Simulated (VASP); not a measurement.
Input of a VASP 6.6.1 run:

File POSCAR:

```
CuCl
1.0
    0.0000000000      2.7100000000      2.7100000000
    2.7100000000      0.0000000000      2.7100000000
    2.7100000000      2.7100000000      0.0000000000
Cu Cl
1 1
Direct
    0.0000000000      0.0000000000      0.0000000000
    0.2500000000      0.2500000000      0.2500000000
```

The input INCAR.step1:

```
SYSTEM = CuCl
PREC = Accurate ; ENCUT = 500
EDIFF = 1E-8 ; ISMEAR = 0
SIGMA = 0.01 ; LREAL = .False.
LASPH = .True. ; NELM = 60
ALGO = Normal ; LWAVE = .True.
LCHARG = .False. ; GGA = PE
```

INCAR.step2

```
SYSTEM = CuCl
PREC = Accurate ; ENCUT = 500
EDIFF = 1E-8 ; ISMEAR = 0
SIGMA = 0.01 ; LREAL = .False.
LASPH = .True. ; NELM = 1
ALGO = Exact ; LWAVE = .True.
LCHARG = .False. ; GGA = PE
NBANDS = 397 ; LOPTICS = .True.
ISTART = 1
```

File INCAR.step3:

```
SYSTEM = CuCl
PREC = Accurate ; ENCUT = 500
EDIFF = 1E-8 ; ISMEAR = 0
SIGMA = 0.01 ; LREAL = .False.
LASPH = .True. ; ALGO = EVGW0
LWAVE = .False. ; LCHARG = .False.
GGA = PE ; NELMGW = 1
NBANDS = 397 ; ENCUTGW = 180.0
NOMEGA = 48 ; PRECFOCK = Fast
ISTART = 1 ; NBANDSGW = 17
```

The input KPOINTS:

```
regular mesh
0
Gamma
  2 2 2
  0 0 0
```

Potentials or basis: VASP PAW PBE potentials, release 64 (Cu_GW, Cl_GW).

The run is started by

```bash
$ cat potpaw_PBE.64/Cu_GW/POTCAR potpaw_PBE.64/Cl_GW/POTCAR > POTCAR
$ cp INCAR.step1 INCAR
$ mpirun -np 1 vasp_std > vasp.out
$ cp INCAR.step2 INCAR
$ mpirun -np 1 vasp_std > vasp.out
$ cp INCAR.step3 INCAR
$ mpirun -np 1 vasp_std > vasp.out
```

(1) Estimate the quasiparticle gap.

(2) What does it give for the least direct quasiparticle gap?

(3) Estimate the band gap on the k mesh, mean-field level.

Results:

(1) 1.21 eV.

(2) 1.21 eV.

(3) 0.62 eV, direct.

Caveat: the k points lie up to 1.00 Å⁻¹ apart; screening cutoff and mesh are small and nothing is extrapolated, so the quasiparticle values aren't converged.

The VASP run behind this (2 atoms in its input) took 35 s of wall time on one MPI rank of AMD EPYC 9R45 (Zen 5). The host was shared, so the time is rough.

A closer look at the VASP input:

There is a warning in the output of the VASP run above:

```
Automatic setting of frequency mesh for GW failed. Frequency mesh
properly not suitable for determining QP energies. Consider
increasing number of kpoints.
```

The frequency grid, with NOMEGA = 48 and OMEGAMAX left to VASP, is too coarse for a Kohn–Sham gap of 0.62 eV. The warning speaks of k-points, but it appears when OMEGAMAX/NOMEGA is more than about half the Kohn–Sham gap, and a denser frequency grid ends it on the same k mesh.

The run was repeated with these lines in the INCAR, all else as before:

```
NOMEGA = 112
OMEGAMAX = 30
```

The warning no longer appears. A third run, with NOMEGA = 208, tests whether that is enough.

|  | first run | second run | third run |
| --- | --- | --- | --- |
| quasiparticle gap (eV) | 1.21 | 1.16 | 1.08 |

The gap is not yet settled: the two finer grids differ by 0.08 eV. VASP's default broadening (CSHIFT) shrinks with the grid's spacing, so finer grids also sharpen the poles, and the three values, 1.08 to 1.21 eV, show the uncertainty from this source. The k mesh, the bands and the response cutoff are unchanged, so this says nothing about their convergence.

All runs used VASP 6.6.1, the later ones in a build with local bug fixes that don't change this comparison. The second took 37 s on one core of an Intel Xeon 6975P-C, on a shared host.
